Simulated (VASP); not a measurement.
# Sc2SO (P4/mmm) in VASP: a series of runs

The runs below take Sc2SO through vibrations by perturbation theory, electric field gradients, with PBE.

Everything below comes from runs of VASP 6.6.1. Logs are shortened: lines on timing, memory, paths and dates and some standing lists are left out, and cuts for length are marked.

**1. The cell of the first run**

Symmetry: P4/mmm, No. 123, tetragonal system. The conventional cell has a = 3.473 Å, b = 3.473 Å, c = 4.900 Å, α = 90.00°, β = 90.00°, γ = 90.00°. Sc (site symmetry 4/mmm) has 2 O at 2.45 Å and 4 S at 2.46 Å within 3.2 Å. Sc (site symmetry 4/mmm) has 2 S at 2.45 Å and 4 O at 2.46 Å within 3.2 Å. Within 3.2 Å of S (site symmetry 4/mmm) lie 6 Sc at 2.45 to 2.46 Å. Within 3.2 Å of O (site symmetry 4/mmm) lie 6 Sc at 2.45 to 2.46 Å.

**2. Vibrations by perturbation theory, PBE**

INCAR reads:

```
SYSTEM = Sc2SO
PREC = Accurate ; ENCUT = 520
EDIFF = 1E-8 ; ISMEAR = -1
SIGMA = 0.15 ; LREAL = .FALSE.
LASPH = .TRUE. ; NELM = 80
ALGO = Normal ; ISIF = 2
LWAVE = .FALSE. ; LCHARG = .TRUE.
GGA = PE ; IBRION = 8
NSW = 1 ; KPAR = 4
```

KPOINTS reads:

```
regular mesh
0
G
  12 12 10
  0 0 0
```

POSCAR reads:

```
Sc2SO
1.0
    3.4732728768      0.0000000000      0.0000000000
    0.0000000000      3.4732728768      0.0000000000
    0.0000000000      0.0000000000      4.9002914570
Sc S O
2 1 1
Direct
    0.0000000000      0.0000000000      0.5000000000
    0.5000000000      0.5000000000      0.0000000000
    0.5000000000      0.5000000000      0.5000000000
    0.0000000000      0.0000000000      0.0000000000
```

Potentials or basis: VASP PAW PBE potentials, release 64 (Sc_sv, S, O).

The run is started by

```sh
$ cat potpaw_PBE.64/Sc_sv/POTCAR potpaw_PBE.64/S/POTCAR potpaw_PBE.64/O/POTCAR > POTCAR
$ mpirun -np 4 vasp_std > vasp.out
```

OUTCAR:

```text
SYSTEM = Sc2SO
   PREC = Accurate
   ENCUT = 520
   EDIFF = 1E-8
   ISMEAR = -1
   LREAL = .FALSE.
   LASPH = .TRUE.
   NELM = 80
   ISIF = 2
   GGA = PE
   IBRION = 8
   NSW = 1

 ion  position               nearest neighbor table
   1  0.000  0.000  0.500-   4 2.45   4 2.45   3 2.46   3 2.46   3 2.46   3 2.46
   2  0.500  0.500  0.000-   3 2.45   3 2.45   4 2.46   4 2.46   4 2.46   4 2.46
   3  0.500  0.500  0.500-   2 2.45   2 2.45   1 2.46   1 2.46   1 2.46   1 2.46
   4  0.000  0.000  0.000-   1 2.45   1 2.45   2 2.46   2 2.46   2 2.46   2 2.46

  LATTYP: Found a simple tetragonal cell.
 ALAT       =     3.4732728768
 C/A-ratio  =     1.4108570305

  Lattice vectors:

 A1 = (   3.4732728768,   0.0000000000,   0.0000000000)
 A2 = (   0.0000000000,   3.4732728768,   0.0000000000)
 A3 = (   0.0000000000,   0.0000000000,   4.9002914570)

Analysis of symmetry for initial positions (statically):
=====================================================================
 Subroutine PRICEL returns:
 Original cell was already a primitive cell.

 Routine SETGRP: Setting up the symmetry group for a
 simple tetragonal supercell.

 Subroutine GETGRP returns: Found 16 space group operations
 (whereof 16 operations were pure point group operations)
 out of a pool of 16 trial point group operations.

The static configuration has the point symmetry D_4h.

Analysis of symmetry for dynamics (positions and initial velocities):
=====================================================================
 Subroutine PRICEL returns:
 Original cell was already a primitive cell.

 Routine SETGRP: Setting up the symmetry group for a
 simple tetragonal supercell.

 Subroutine GETGRP returns: Found 16 space group operations
 (whereof 16 operations were pure point group operations)
 out of a pool of 16 trial point group operations.

The dynamic configuration has the point symmetry D_4h.

 Subroutine INISYM returns: Found 16 space group operations
 (whereof 16 operations are pure point group operations),
 and found     1 'primitive' translations

----------------------------------------------------------------------------------------

                                     Primitive cell

  volume of cell :      59.1153

  direct lattice vectors                    reciprocal lattice vectors
     3.473272877  0.000000000  0.000000000     0.287912881  0.000000000  0.000000000
     0.000000000  3.473272877  0.000000000     0.000000000  0.287912881  0.000000000
     0.000000000  0.000000000  4.900291457     0.000000000  0.000000000  0.204069494

  length of vectors
     3.473272877  3.473272877  4.900291457     0.287912881  0.287912881  0.204069494

  position of ions in fractional coordinates (direct lattice)
     0.000000000  0.000000000  0.500000000
     0.500000000  0.500000000  0.000000000
     0.500000000  0.500000000  0.500000000
     0.000000000  0.000000000  0.000000000

  ion indices of the primitive-cell ions
   primitive index   ion index
                 1           1
                 2           2
                 3           3
                 4           4

----------------------------------------------------------------------------------------

 KPOINTS: regular mesh

Automatic generation of k-mesh.
 Grid dimensions read from file:
 generate k-points for:   12   12   10

 Generating k-lattice:

  Cartesian coordinates                     Fractional coordinates (reciprocal lattice)
     0.023992740  0.000000000  0.000000000     0.083333333  0.000000000  0.000000000
     0.000000000  0.023992740  0.000000000     0.000000000  0.083333333  0.000000000
     0.000000000  0.000000000  0.020406949     0.000000000  0.000000000  0.100000000

  Length of vectors
     0.023992740  0.023992740  0.020406949

  Shift w.r.t. Gamma in fractional coordinates (k-lattice)
     0.000000000  0.000000000  0.000000000

 Subroutine IBZKPT returns following result:
 ===========================================

 Found    168 irreducible k-points:

 Following reciprocal coordinates:
[... 64 lines left out ...]
     AMIX_MAG =   1.60;   BMIX_MAG =  1.00
  volume/ion in A,a.u.               =      14.78        99.73
  Fermi-wavevector in a.u.,A,eV,Ry     =   1.361449  2.572765 25.218972  1.853542
  Thomas-Fermi vector in A             =   2.488024
   LORBIT       =      0    0 simple, 1 ext, 2 COOP (PROOUT), +10 PAW based schemes
   GGA     = PE    functional components
   LHFCALC =     F    Hartree Fock is set to
   AEXX    =    0.0000 exact exchange contribution
   IVDW    =     0    specifies the selected vdW correction
   LEPSILON=     F    determine dielectric tensor
   LRPA    =     F    only Hartree local field effects (RPA)
 non-spin polarized calculation
  energy-cutoff  :      520.00
  volume of cell :       59.12
 maximum number of plane-waves:      1634
 NGX is ok and might be reduce to    28

--------------------------------------- Ionic step        1  -------------------------------------------

 number of electron      33.9999988 magnetization

 Free energy of the ion-electron system (eV)
  ---------------------------------------------------
  ext. energy  EPLUGINS =         0.00000000
  ---------------------------------------------------
  free energy    TOTEN  =       -30.15974736 eV

  energy without entropy =      -30.00203803  energy(sigma->0) =      -30.08089270

 E-fermi :   7.4409     XC(G=0): -11.0873

 val. band max:        7.4388358453   @ k =   0.4167   0.1667   0.3000
 cond. band min:       7.4423585498   @ k =   0.5000   0.1667   0.0000
 fundamental gap:      0.0035227045
 Fermi energy:         7.4409160093

 k-point     1 :       0.0000    0.0000    0.0000
  band No.  band energies     occupation
      1     -43.0437      2.00000
      2     -42.6229      2.00000
      3     -21.7944      2.00000
      4     -21.6401      2.00000
      5     -21.6401      2.00000
      6     -21.3111      2.00000
[... 565 lines left out ...]
     20       9.3068      0.00001
     21       9.5937      0.00000

 [... further k-points ...]

------------------------ aborting loop because EDIFF is reached ----------------------------------------

  FORCE on cell =-STRESS in cart. coord.  units (eV):
  Direction    XX          YY          ZZ          XY          YZ          ZX
  --------------------------------------------------------------------------------------
  -------------------------------------------------------------------------------------
  Total        0.1401144      0.1401144      0.1537841      0.0000000      0.0000000      0.0000000
  in kB        3.7974642      3.7974642      4.1679473      0.0000000      0.0000000      0.0000000
  external PRESSURE =       3.9209586 kB  Pullay stress =       0.0000000 kB

 VOLUME and BASIS-vectors are now :
 -----------------------------------------------------------------------------
  energy-cutoff  :      520.00
  volume of cell :       59.12
      direct lattice vectors                 reciprocal lattice vectors
     3.473272877  0.000000000  0.000000000     0.287912881  0.000000000  0.000000000
     0.000000000  3.473272877  0.000000000     0.000000000  0.287912881  0.000000000
     0.000000000  0.000000000  4.900291457     0.000000000  0.000000000  0.204069494

 POSITION                                       TOTAL-FORCE (eV/Angst)
 -----------------------------------------------------------------------------------
      0.00000      0.00000      2.45015         0.000000      0.000000      0.000000
      1.73664      1.73664      0.00000         0.000000      0.000000      0.000000
      1.73664      1.73664      2.45015         0.000000      0.000000      0.000000
      0.00000      0.00000      0.00000         0.000000      0.000000      0.000000
 -----------------------------------------------------------------------------------
    total drift:                                0.000000      0.000000      0.000000

  FREE ENERGIE OF THE ION-ELECTRON SYSTEM (eV)
  ---------------------------------------------------
  free  energy   TOTEN  =       -30.1597473646 eV

  energy  without entropy=      -30.0020380267  energy(sigma->0) =      -30.08089270

[... ionic steps 2 to 12 ...]

--------------------------------------- Ionic step       13  -------------------------------------------

------------------------ aborting loop because EDIFF is reached ----------------------------------------

[... ionic steps 14 to 14 ...]

--------------------------------------- Ionic step       15  -------------------------------------------

 Free energy of the ion-electron system (eV)
  ---------------------------------------------------
  ---------------------------------------------------
  free energy    TOTEN  =        -0.37403195 eV

  energy without entropy =       -0.37403196

------------------------ aborting loop because EDIFF is reached ----------------------------------------

 INTERNAL STRAIN TENSOR  FOR ION    4  DIRECTION 3   (eV/Angst):
 -----------------------------------------------------------------------------
    -0.00232  0.00000 -0.00000
     0.00000 -0.00232  0.00000
     0.00000  0.00000  0.00018

 INTERNAL STRAIN TENSOR FOR ION    4 for displacements in x,y,z  (eV/Angst):
          X           Y           Z          XY          YZ          ZX
  --------------------------------------------------------------------------------
  x     0.00000     0.00000     0.00000     0.00000     0.00000     0.00000
  y     0.00000     0.00000     0.00000     0.00000     0.00000     0.00000
  z     0.00000     0.00000     0.00000     0.00000     0.00000     0.00000

 SECOND DERIVATIVES (NOT SYMMETRIZED)
 ------------------------------------
               1X          1Y          1Z          2X          2Y          2Z          3X          3Y          3Z          4X          4Y          4Z
  1X   -13.866008    0.000000    0.000000    0.183552    0.000000    0.000000   11.994626    0.000000    0.000000    1.687830    0.000000    0.000000
  1Y     0.000000  -13.866008    0.000000    0.000000    0.183552    0.000000    0.000000   11.994626    0.000000    0.000000    1.687830    0.000000
  1Z     0.000000   -0.000000    1.498916   -0.000000    0.000000    0.113489   -0.000000    0.000000   -0.733204    0.000000    0.000000   -0.879201
  2X     0.186365    0.000000    0.000000   -0.046827    0.000000    0.000000    0.207758    0.000000    0.000000   -0.347296    0.000000    0.000000
  2Y     0.000000    0.186365    0.000000    0.000000   -0.046827    0.000000    0.000000    0.207758    0.000000    0.000000   -0.347296    0.000000
  2Z     0.000000    0.000000    0.116777    0.000000   -0.000000  -15.750958   -0.000000    0.000000   13.020206   -0.000000    0.000000    2.613975
  3X    11.993300    0.000000    0.000000    0.201513    0.000000    0.000000  -12.841424    0.000000    0.000000    0.646611    0.000000    0.000000
  3Y     0.000000   11.993300    0.000000    0.000000    0.201513    0.000000    0.000000  -12.841424    0.000000    0.000000    0.646611    0.000000
  3Z     0.000000    0.000000   -0.739657    0.000000   -0.000000   13.018626    0.000000    0.000000  -13.446716    0.000000   -0.000000    1.167747
  4X     1.685887    0.000000    0.000000   -0.350483    0.000000    0.000000    0.644866    0.000000    0.000000   -1.980270    0.000000    0.000000
  4Y     0.000000    1.685887    0.000000    0.000000   -0.350483    0.000000    0.000000    0.644866    0.000000    0.000000   -1.980270    0.000000
  4Z     0.000000    0.000000   -0.878611    0.000000    0.000000    2.615405    0.000000    0.000000    1.164077    0.000000    0.000000   -2.900870

 Eigenvectors and eigenvalues of the dynamical matrix
 ----------------------------------------------------

   1 f  =   13.368896 THz    83.999252 2PiTHz  445.938376 cm-1    55.289287 meV
             X         Y         Z           dx          dy          dz
      0.000000  0.000000  2.450146    -0.000000    0.000000    0.023154
      1.736636  1.736636  0.000000     0.000000   -0.000000   -0.675392
      1.736636  1.736636  2.450146     0.000000   -0.000000    0.735238
      0.000000  0.000000  0.000000     0.000000    0.000000    0.052290
[... 71 lines left out ...]
  12 f/i=    3.603773 THz    22.643175 2PiTHz  120.208935 cm-1    14.904002 meV
             X         Y         Z           dx          dy          dz
      0.000000  0.000000  2.450146     0.000000   -0.000000    0.816256
      1.736636  1.736636  0.000000    -0.000000    0.000000   -0.348244
      1.736636  1.736636  2.450146     0.000000   -0.000000   -0.322160
      0.000000  0.000000  0.000000     0.000000   -0.000000   -0.329644

--------------------------------------------------------------------------------------------------------

 ELASTIC MODULI CONTR FROM IONIC RELAXATION (kBar)
 Direction    XX          YY          ZZ          XY          YZ          ZX
 --------------------------------------------------------------------------------
 XX           0.0000      0.0000      0.0000      0.0000      0.0000      0.0000
 YY           0.0000      0.0000      0.0000      0.0000      0.0000      0.0000
 ZZ           0.0000      0.0000      0.0000      0.0000      0.0000      0.0000
 XY           0.0000      0.0000      0.0000      0.0000      0.0000      0.0000
 YZ           0.0000      0.0000      0.0000      0.0000      0.0000      0.0000
 ZX           0.0000      0.0000      0.0000      0.0000      0.0000      0.0000
 --------------------------------------------------------------------------------
```

Run time: 36 min. Hardware: 4 MPI ranks of Intel Xeon Platinum 8375C at 2.90GHz (Ice Lake), shared host; peak memory 0.84 GiB.

Results:

- Highest phonon frequency at Γ, LO-TO splitting left out: 446 cm⁻¹
- Most unstable mode: 120i cm⁻¹

Phonon frequencies in cm⁻¹ (negative: imaginary):
| q point | frequencies |
| --- | --- |
| (0.000, 0.000, 0.000) | -120 -13 -13 0 2 2 209 209 255 428 428 446 |

Caveat: some modes are imaginary.

(Part 1 of 2 ends here.)

Refining the calculation:

There is a warning in the output of one of the VASP runs behind these results (Sc2SO, PBE, 12×12×10 mesh):

```
Your highest band is occupied at some k-points! Unless you are
performing a calculation for an insulator or semiconductor, without
unoccupied bands, you have included TOO FEW BANDS!! Please increase
the parameter NBANDS in file INCAR to ensure that the highest band
is unoccupied at all k-points. It is always recommended to include
a few unoccupied bands to accelerate the convergence of
molecular-dynamics runs (even for insulators or semiconductors),
since the presence of unoccupied bands improves wavefunction
prediction and helps to suppress 'band-crossings'.
```

With 21 bands the highest one wasn't always empty. A run without an empty band can't tell whether further states should be occupied, and if they should, its results are off.

So the calculation was run again with this line in the INCAR, and nothing else changed:

```
NBANDS = 30
```

The warning no longer appears.

|  | first run | second run |
| --- | --- | --- |
| lowest mode of the calculated cell (cm⁻¹) | -120 | -120 |
| highest mode of the calculated cell (cm⁻¹) | 446 | 446 |

A negative frequency stands for an imaginary one. Here the values hardly move, which could only be known by checking.

Both runs used VASP 6.6.1, the later one in a build with local bug fixes. The second took 33 min on one core of an Intel Xeon 6975P-C, on a shared host.
